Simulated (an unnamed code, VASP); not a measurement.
**Te2As: VASP beside the unnamed code**

INCAR

```
SYSTEM = Te2As
PREC = Accurate
ENCUT = 600
EDIFF = 1E-7
ISMEAR = 0
SIGMA = 0.1
LREAL = .FALSE.
LASPH = .TRUE.
NELM = 80
ALGO = Normal
ISIF = 3
LWAVE = .FALSE.
LCHARG = .FALSE.
GGA = PE
IBRION = 2
NSW = 90
EDIFFG = -0.04
```

The input KPOINTS:

```
regular mesh
0
G
  4 4 2
  0 0 0
```

Contents of POSCAR:

```
Te2As
1.0
    3.8681729700      0.0000000000      0.0000000000
    0.0000000000      3.8681729700      0.0000000000
    0.0000000000      0.0000000000     11.2687039300
Te As
4 2
Direct
    0.5000000000      0.0000000000      0.7552999900
    0.0000000000      0.5000000000      0.2447000100
    0.5000000000      0.0000000000      0.0776000000
    0.0000000000      0.5000000000      0.9224000000
    0.5000000000      0.0000000000      0.3664999900
    0.0000000000      0.5000000000      0.6335000100
```

Input for the unnamed code:

```yaml
crystal:
  lattice:
    - [3.86817297, 0.0, 0.0]
    - [0.0, 3.86817297, 0.0]
    - [0.0, 0.0, 11.26870393]
  atoms:
    - { symbol: Te, position: [0.5, 0.0, 0.75529999] }
    - { symbol: Te, position: [0.0, 0.5, 0.24470001] }
    - { symbol: Te, position: [0.5, 0.0, 0.0776] }
    - { symbol: Te, position: [0.0, 0.5, 0.9224] }
    - { symbol: As, position: [0.5, 0.0, 0.36649999] }
    - { symbol: As, position: [0.0, 0.5, 0.63350001] }
basis:
  ecutwfc: 420
kpoints:
  mp_grid: { grid: [4, 4, 2] }
hamiltonian:
  xc: pbe
scf:
  occupations: { method: gaussian, width: 0.1 }
  lower_state_search: "off"
output:
  forces: true
  stress: true
  eigenvalues: true
relax:
  adjacent_minimum: "off"
  f_tol: 0.04
  max_steps: 70
  cell: { stress_tol: 0.4 }
```

Change from the starting cell: species swapped into the Ta2Se type (P4/nmm, No. 129).

Alike in both runs: task relaxation of cell and atoms; functional PBE; k mesh 4 × 4 × 2; occupations gaussian, width 0.1 eV; no spin polarisation.

```csv
,VASP,unnamed code
version,VASP 6.6.1,unnamed code
potentials or method,"VASP PAW PBE potentials, release 64 (Te, As), cutoff 600 eV","scalar-relativistic, plane waves, PAW"
valence electrons in the cell,34,94
```

|  | VASP | unnamed code | unnamed code less VASP |
| --- | --- | --- | --- |
| gap on the k mesh at the Fermi level, each at its own relaxed structure (eV) | none | none | - |
| relaxed volume (Å³/atom) | 29.37 | 29.44 | +0.071 |
| relaxed cell length with the largest relative difference (Å) | 9.834 | 9.861 | +0.0272 |

A gap of «none» marks a metal or a gap that the smearing closes. VASP's potentials hold 34 valence electrons a cell and the unnamed code's 94, so a difference there can come from the potentials and not from the codes.

The k mesh is coarse, so the values compare programs but aren't converged. Neither program's run includes spin-orbit coupling. Noted on VASP's run: too few bands were computed for a metal, which may touch its energy and stress.

Cost of the runs:

|  | VASP | unnamed code |
| --- | --- | --- |
| wall time | not given | 200 s |
| run on | 1 core | 1 thread |
| processor | AMD EPYC 9R45 (Zen 5) | Arm Neoverse N1 |
| launch command | `mpirun -np 1 vasp_std > vasp.out` | `dft run input.yaml --threads 1 --pin off --max-ram 2560MiB --backend cpu --events-out ev --progress --plain --runs-dir out` |

Each run was timed once on a shared host, so it is rough. The unnamed code's time covers its whole relaxation, of 14 steps. The unnamed code was a development build. These times show the scale of the cost.

A closer look at the VASP input:

The output of the VASP run above holds a warning:

```
Your highest band is occupied at some k-points! Unless you are
performing a calculation for an insulator or semiconductor, without [...]
```

With 21 bands the highest one wasn't always empty. A run without an empty band can't tell whether further states should be occupied, and if they should, its results are off.

The run was repeated with this line in the INCAR, all else as before:

```
NBANDS = 30
```

The warning no longer appears.

|  | first run | second run |
| --- | --- | --- |
| energy per atom, σ → 0 (eV) | -3.5872 | -3.5918 |
| relaxed volume per atom (Å³) | 29.37 | 29.43 |
| relaxed length of the third cell vector (Å) | 9.834 | 9.901 |

With the change the energy per atom falls by 0.0046 eV. As far as this setting goes, the second run's values are the better ones. But the second run ends far from its input cell, whose plane waves it kept, so it should be relaxed again from there. The other settings and the input cell are as before, and weren't tested.

Both runs used VASP 6.6.1, the later one in a build with local bug fixes that don't change this comparison.
